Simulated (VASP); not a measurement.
# Which face does Rh expose?, part 2 of 5

Which face of Rh is cheapest, and which holds its electrons hardest?

VASP 6.6.1; PBE; plane waves and PAW (Rh).

So far. Step 3 (The bulk reference, job self-consistent run, k-mesh …): The run ends at a pressure of -0.90 GPa.

## 4. Relaxing the slab, 7 atoms, face Rh(111)

System of this step: Rh(111). The cell holds 7 atoms: 7 Rh. Its edges and angles: a = 2.703 Å, b = 2.703 Å, c = 28.244 Å, α = 90.0°, β = 90.0°, γ = 60.0°. It derives from Rh. 7 layers of fcc Rh, cut at this functional's lattice. Vacuum lies along c.

All atoms relax at the fixed cell.

Contents of INCAR:

```
SYSTEM = Rh
PREC = Normal
ENCUT = 320
EDIFF = 1E-05
NELM = 120
ISMEAR = 1
SIGMA = 0.15
LREAL = .FALSE.
ALGO = Fast
GGA = PE
NBANDS = 39
LASPH = .TRUE.
LORBIT = 11
LWAVE = .FALSE.
LCHARG = .FALSE.
KPAR = 4
IBRION = 2
NSW = 40
ISIF = 2
EDIFFG = -0.03
POTIM = 0.4
MAXMIX = 40
```

Contents of POSCAR:

```
Rh
1.0
    2.7034007371      0.0000000000      0.0000000000
    1.3517003686      2.3412137150      0.0000000000
    0.0000000000      0.0000000000     28.2439047525
Rh
7
Direct
    0.0000000000      0.0000000000      0.2655440200
    0.3333333300      0.3333333300      0.3436960100
    0.6666666700      0.6666666700      0.4218480100
    0.0000000000      0.0000000000      0.5000000000
    0.3333333300      0.3333333300      0.5781519900
    0.6666666700      0.6666666700      0.6563039900
    0.0000000000      0.0000000000      0.7344559800
```

Contents of KPOINTS:

```
Automatic mesh
0
Gamma
15 15 1
0 0 0
```

Potentials, in the order of the species: Rh (PBE family, release 64).

On the command line:

```bash
> mpirun -np 4 vasp_std
```

The program printed:

```text
[banner, memory and clock lines left out]
running    4 mpi-ranks, on    1 nodes
 distrk:  each k-point on    1 cores,    4 groups
 distr:  one band on    1 cores,    1 groups

 POSCAR found type information on POSCAR Rh
 POSCAR found :  1 types and       7 ions
 LDA part: xc-table for (Slater+PW92), standard interpolation
 POSCAR, INCAR and KPOINTS ok, starting setup
 FFT: planning ... GRIDC
 FFT: planning ... GRID_SOFT
 FFT: planning ... GRID
 WAVECAR not read
 entering main loop
       N       E                     dE             d eps       ncg     rms          rms(c)
DAV:   1     0.302192267116E+03    0.30219E+03   -0.22954E+04  2145   0.989E+02
DAV:   2    -0.371260558875E+02   -0.33932E+03   -0.31706E+03  2437   0.261E+02
DAV:   3    -0.520408803123E+02   -0.14915E+02   -0.13963E+02  2833   0.498E+01
DAV:   4    -0.527857850909E+02   -0.74490E+00   -0.72009E+00  2688   0.996E+00
DAV:   5    -0.528371550671E+02   -0.51370E-01   -0.50167E-01  3033   0.191E+00    0.248E+01
RMM:   6    -0.511326593819E+02    0.17045E+01   -0.98510E+00  2135   0.173E+01    0.151E+01
RMM:   7    -0.105042750616E+03   -0.53910E+02   -0.49311E+01  3017   0.245E+01    0.497E+01
RMM:   8    -0.705423603076E+02    0.34500E+02   -0.15724E+01  2368   0.126E+01    0.342E+01
RMM:   9    -0.598566420445E+02    0.10686E+02   -0.97855E+00  2317   0.122E+01    0.277E+01
RMM:  10    -0.502468161911E+02    0.96098E+01   -0.75522E+00  2340   0.935E+00    0.105E+01
RMM:  11    -0.495018262156E+02    0.74499E+00   -0.13721E+00  2384   0.340E+00    0.540E+00
RMM:  12    -0.493856085936E+02    0.11622E+00   -0.24244E-01  2533   0.124E+00    0.393E+00
RMM:  13    -0.493163415085E+02    0.69267E-01   -0.63974E-02  2314   0.696E-01    0.238E+00
RMM:  14    -0.493122336419E+02    0.41079E-02   -0.22737E-02  2393   0.482E-01    0.197E+00
RMM:  15    -0.493006362308E+02    0.11597E-01   -0.70903E-02  2536   0.657E-01    0.118E+00
RMM:  16    -0.492888438355E+02    0.11792E-01   -0.15074E-02  2234   0.509E-01    0.269E-01
RMM:  17    -0.492883914560E+02    0.45238E-03   -0.47150E-03  2320   0.217E-01    0.134E-01
RMM:  18    -0.492907150075E+02   -0.23236E-02   -0.26721E-03  2345   0.128E-01    0.525E-01
RMM:  19    -0.492887692902E+02    0.19457E-02   -0.50092E-04  2335   0.760E-02    0.223E-01
RMM:  20    -0.492883578051E+02    0.41149E-03   -0.69867E-04  2336   0.686E-02    0.540E-02
RMM:  21    -0.492883530085E+02    0.47966E-05   -0.89769E-05  1988   0.323E-02
|                                                                             |
|               ----> ADVICE to this user running VASP <----                  |
|                                                                             |
|     Your highest band is occupied at some k-points! Unless you are          |
|     performing a calculation for an insulator or semiconductor, without     |
|     unoccupied bands, you have included TOO FEW BANDS!! Please increase     |
|     the parameter NBANDS in file INCAR to ensure that the highest band      |
|     is unoccupied at all k-points. It is always recommended to include      |
|     a few unoccupied bands to accelerate the convergence of                 |
|     molecular-dynamics runs (even for insulators or semiconductors),        |
|     since the presence of unoccupied bands improves wavefunction            |
|     prediction and helps to suppress 'band-crossings'.                      |
|                                                                             |

   1 F= -.49288353E+02 E0= -.49288483E+02  d E =-.492884E+02
 curvature:   0.00 expect dE= 0.000E+00 dE for cont linesearch  0.000E+00
 trial: gam= 0.00000 g(F)=  0.153E-01 g(S)=  0.000E+00 ort = 0.000E+00 (trialstep = 0.100E+01)
 search vector abs. value=  0.153E-01
 bond charge predicted
       N       E                     dE             d eps       ncg     rms          rms(c)
DAV:   1    -0.492994560800E+02   -0.11098E-01   -0.28492E+00  2162   0.701E+00    0.314E-01
RMM:   2    -0.493015854893E+02   -0.21294E-02   -0.15298E-02  2130   0.842E-01    0.390E-01
RMM:   3    -0.493010228622E+02    0.56263E-03   -0.26773E-03  2184   0.318E-01    0.317E-01
RMM:   4    -0.493005421635E+02    0.48070E-03   -0.87839E-04  2207   0.150E-01    0.136E-01
RMM:   5    -0.493004447345E+02    0.97429E-04   -0.41743E-04  2407   0.715E-02    0.843E-02
RMM:   6    -0.493004375017E+02    0.72328E-05   -0.93843E-05  2005   0.387E-02
   2 F= -.49300438E+02 E0= -.49301009E+02  d E =-.120845E-01
[...]
3 F= -.49305512E+02 E0= -.49306463E+02  d E =-.171588E-01
[...]
4 F= -.49305832E+02 E0= -.49306905E+02  d E =-.174786E-01
[...]
5 F= -.49305827E+02 E0= -.49306883E+02  d E =-.174736E-01
[...]
6 F= -.49306546E+02 E0= -.49307691E+02  d E =-.719243E-03
[...]
7 F= -.49306724E+02 E0= -.49307923E+02  d E =-.897531E-03
[...]
8 F= -.49307065E+02 E0= -.49308260E+02  d E =-.340592E-03
 ZBRENT: can't locate minimum, use default step
 trial-energy change:   -0.000341  1 .order   -0.000307   -0.000334   -0.000280
 step:   5.5700(harm=  8.6389)  dis= 0.01152  next Energy=   -49.307759 (dE=-0.104E-02)
 bond charge predicted
       N       E                     dE             d eps       ncg     rms          rms(c)
DAV:   1    -0.493075149200E+02   -0.45682E-03   -0.10156E+00  2106   0.415E+00    0.165E-01
RMM:   2    -0.493076692775E+02   -0.15436E-03   -0.44917E-03  2120   0.493E-01    0.154E-02
RMM:   3    -0.493077387386E+02   -0.69461E-04   -0.58849E-04  2139   0.171E-01    0.143E-02
RMM:   4    -0.493077537582E+02   -0.15020E-04   -0.13804E-04  2146   0.674E-02    0.116E-02
RMM:   5    -0.493077575527E+02   -0.37945E-05   -0.33334E-05  1363   0.298E-02
   9 F= -.49307758E+02 E0= -.49308945E+02  d E =-.103344E-02
 curvature:  -4.77 expect dE=-0.343E-03 dE for cont linesearch -0.565E-04
 trial: gam= 0.04345 g(F)=  0.719E-04 g(S)=  0.000E+00 ort = 0.618E-04 (trialstep = 0.223E+01)
 search vector abs. value=  0.779E-04
 reached required accuracy - stopping structural energy minimisation
```

Run time: 68 s. Hardware: 4 MPI ranks of Intel Xeon Platinum 8259CL at 2.50GHz (Skylake/Cascade Lake), shared host; peak memory 0.76 GiB.

OUTCAR, selected parts (step 4):

```text
  LATTYP: Found a hexagonal cell.
 ALAT       =     2.7034007372
 C/A-ratio  =    10.4475464418

 Subroutine GETGRP returns: Found 12 space group operations
 (whereof 12 operations were pure point group operations)

The static configuration has the point symmetry D_3d.

 Found     27 irreducible k-points:

   k-points           NKPTS =     27   k-points in BZ     NKDIM =     27   number of bands    NBANDS=     39

   dimension x,y,z NGX =    12 NGY =   12 NGZ =  126
   dimension x,y,z NGXF=    24 NGYF=   24 NGZF=  252

   ENCUT  =  320.0 eV  23.52 Ry    4.85 a.u.   3.94  3.94 41.20*2*pi/ulx,y,z

   NELECT =      63.0000    total number of electrons

 E-fermi :   3.9446

 k-point     1 :       0.0000    0.0000    0.0000
  band No.  band energies     occupation
    ...
     33       3.2715      2.00000
     34       3.3593      2.00000
     35       3.3593      2.00000
     36       3.8304      1.95899
     37       3.8304      1.95898
     38       4.2421     -0.01689
     39       4.2421     -0.01688

 k-point     2 :       0.0667   -0.0000    0.0000
  band No.  band energies     occupation
    ...
     34       3.3800      2.00000
     35       3.4513      2.00003
     36       3.6177      2.00859
     37       3.8382      1.92639
     38       3.8461      1.88791
     39       4.2502     -0.01413

  Total       -2.6912303     -2.6912303     -0.9430765     -0.0000000     -0.0000000      0.0000000
  in kB      -24.1204397    -24.1204397     -8.4524238     -0.0000000     -0.0000000      0.0000000
  external PRESSURE =     -18.8977677 kB  Pullay stress =       0.0000000 kB

  energy-cutoff  :      320.00
  volume of cell :      178.76
      direct lattice vectors                 reciprocal lattice vectors
     2.703400737  0.000000000  0.000000000     0.369904464 -0.213564442  0.000000000
     1.351700369  2.341213715  0.000000000     0.000000000  0.427128883  0.000000000
     0.000000000  0.000000000 28.243904753     0.000000000  0.000000000  0.035405869

 POSITION                                       TOTAL-FORCE (eV/Angst)
 -----------------------------------------------------------------------------------
      0.00000      0.00000      7.54264         0.000000      0.000000     -0.004461
      1.35170      0.78040      9.70472        -0.000000      0.000000      0.019222
      2.70340      1.56081     11.89541         0.000000      0.000000      0.023285
      0.00000      0.00000     14.12195         0.000000      0.000000      0.000000
      1.35170      0.78040     16.34850         0.000000     -0.000000     -0.023285
      2.70340      1.56081     18.53918        -0.000000      0.000000     -0.019222
      0.00000      0.00000     20.70127         0.000000     -0.000000      0.004461
 -----------------------------------------------------------------------------------
    total drift:                                0.000000      0.000000      0.000000

  FREE ENERGIE OF THE ION-ELECTRON SYSTEM (eV)
  ---------------------------------------------------
  free  energy   TOTEN  =       -49.3077575527 eV

  energy  without entropy=      -49.3113211565  energy(sigma->0) =      -49.30894542

 total charge
# of ion       s       p       d       tot
------------------------------------------
    1        0.484   0.428   7.349   8.262
    2        0.500   0.577   7.341   8.418
    3        0.499   0.564   7.342   8.406
    4        0.497   0.555   7.340   8.392
    5        0.499   0.564   7.342   8.406
    6        0.500   0.577   7.341   8.418
    7        0.484   0.428   7.349   8.262
--------------------------------------------------
tot          3.464   3.694  51.405  58.563

[... 1 part as in an earlier step ...]

[... 7 further parts left out ...]
```

The run keeps the 12 symmetry operations of its start, so it cannot find a distortion of lower symmetry.

The steps of the relaxation:

| step | energy less that of the first step (eV) | largest force (eV/Å) |
| --- | --- | --- |
| 1 | 0.0000 | 0.3364 |
| 2 | -0.0121 | 0.1977 |
| 3 | -0.0172 | 0.0677 |
| 4 | -0.0175 | 0.0993 |
| 5 | -0.0175 | 0.0866 |
| 6 | -0.0182 | 0.0386 |
| 7 | -0.0184 | 0.0413 |
| 8 | -0.0187 | 0.0326 |
| 9 | -0.0194 | 0.0233 |

The atoms that moved most (Å):

| atom | dx | dy | dz | length |
| --- | --- | --- | --- | --- |
| Rh1 | 0.000 | 0.000 | 0.043 | 0.043 |
| Rh7 | 0.000 | 0.000 | -0.043 | 0.043 |
| Rh5 | 0.000 | 0.000 | 0.019 | 0.019 |
| Rh3 | 0.000 | 0.000 | -0.019 | 0.019 |

The relaxed structure:

```xyz
7
Lattice="2.7034 0.0000 0.0000 1.3517 2.3412 0.0000 0.0000 0.0000 28.2439" Properties=species:S:1:pos:R:3
Rh    0.0000    0.0000    7.5426
Rh    1.3517    0.7804    9.7047
Rh    2.7034    1.5608   11.8954
Rh    0.0000    0.0000   14.1220
Rh    1.3517    0.7804   16.3485
Rh    2.7034    1.5608   18.5392
Rh    0.0000    0.0000   20.7013
```

This step gave:

- electronic cycles: 59
- electrons: 63
- free energy (TOTEN): -49.31 eV
- energy at zero smearing: -49.31 eV
- Fermi energy: 3.945 eV

The run ended after 9 ionic steps, 0.019 eV below its first step, once the forces on the free atoms met EDIFFG = -0.03.

The program warns that the highest band is occupied in this run, so too few bands may distort its numbers.

## Rerun: too few bands

The log of the relaxation in step 4 has this warning:

```text
 -----------------------------------------------------------------------------
|                                                                             |
|               ----> ADVICE to this user running VASP <----                  |
|                                                                             |
|     Your highest band is occupied at some k-points! Unless you are          |
|     performing a calculation for an insulator or semiconductor, without     |
|     unoccupied bands, you have included TOO FEW BANDS!! Please increase     |
|     the parameter NBANDS in file INCAR to ensure that the highest band      |
|     is unoccupied at all k-points. It is always recommended to include      |
|     a few unoccupied bands to accelerate the convergence of                 |
|     molecular-dynamics runs (even for insulators or semiconductors),        |
|     since the presence of unoccupied bands improves wavefunction            |
|     prediction and helps to suppress 'band-crossings'.                      |
|                                                                             |
 -----------------------------------------------------------------------------
```

With 39 bands, the top one holds electrons at some k points. With no empty band above it, the run can't tell whether further states should hold some too. If they should, the Fermi level and all that follows from it are off.

The rerun has more bands. Changes to INCAR:

```diff
-NBANDS = 39
+NBANDS = 64
```

Started by `mpirun -np 4 vasp_std`, it ends with:

```text
RMM:   2    -0.493081041382E+02   -0.66951E-04   -0.15352E-03  3456   0.181E-01    0.768E-03
RMM:   3    -0.493081244719E+02   -0.20334E-04   -0.13613E-04  3444   0.490E-02    0.260E-03
RMM:   4    -0.493081275124E+02   -0.30405E-05   -0.25918E-05  2622   0.179E-02
  16 F= -.49308128E+02 E0= -.49309239E+02  d E =-.337100E-03
 trial-energy change:   -0.000337  1 .order   -0.000269   -0.000513   -0.000026
 step:   2.5214(harm=  2.5822)  dis= 0.00471  next Energy=   -49.308128 (dE=-0.337E-03)
 reached required accuracy - stopping structural energy minimisation
```

The runs of the test:

| run | bands | energy (eV) | Fermi energy (eV) | wall time |
| --- | --- | --- | --- | --- |
| first run | 39 | -49.3089 | 3.945 | 68 s |
| the same again | 39 | -49.3089 | 3.945 | 1.7 min |
| test | 56 | -49.3089 | 3.942 | 2 min |
| rerun | 64 | -49.3092 | 3.944 | 2.9 min |

The last step of the series changes these results by at most 0.002 eV, which is about how well the rerun is converged in this setting. The warning on the bands is gone from the rerun's log. The first run was on 4 MPI ranks of Intel Xeon Platinum 8259CL at 2.50GHz (Skylake/Cascade Lake), shared host. The new runs used another build of VASP 6.6.1, on 4 MPI ranks of AMD EPYC (Zen 3) in a virtual machine, shared host.

The energy goes from -49.3089 to -49.3092 eV and the Fermi energy goes from 3.945 to 3.944 eV. The other numbers above are still those of the first settings.

(Part 2 of 5 ends here.)

[Lines on the potential files, build, host, timing and source positions are cut from VASP's logs without a mark.]

[Logs are printed without paths, hosts, clocks, repeated set-up lines and the standing remarks that a program may print on its own settings, such as how far it seeks lower states.]

[Hosts, paths, dates, database ids (printed as entryN), source tags and the programs' standing remarks are cut or masked in the printed files.]

[Runs that stopped without an error message from VASP are left out.]

[In band tables of VASP the shares of atoms and orbitals are scaled to a sum of 1 inside the atoms' spheres.]
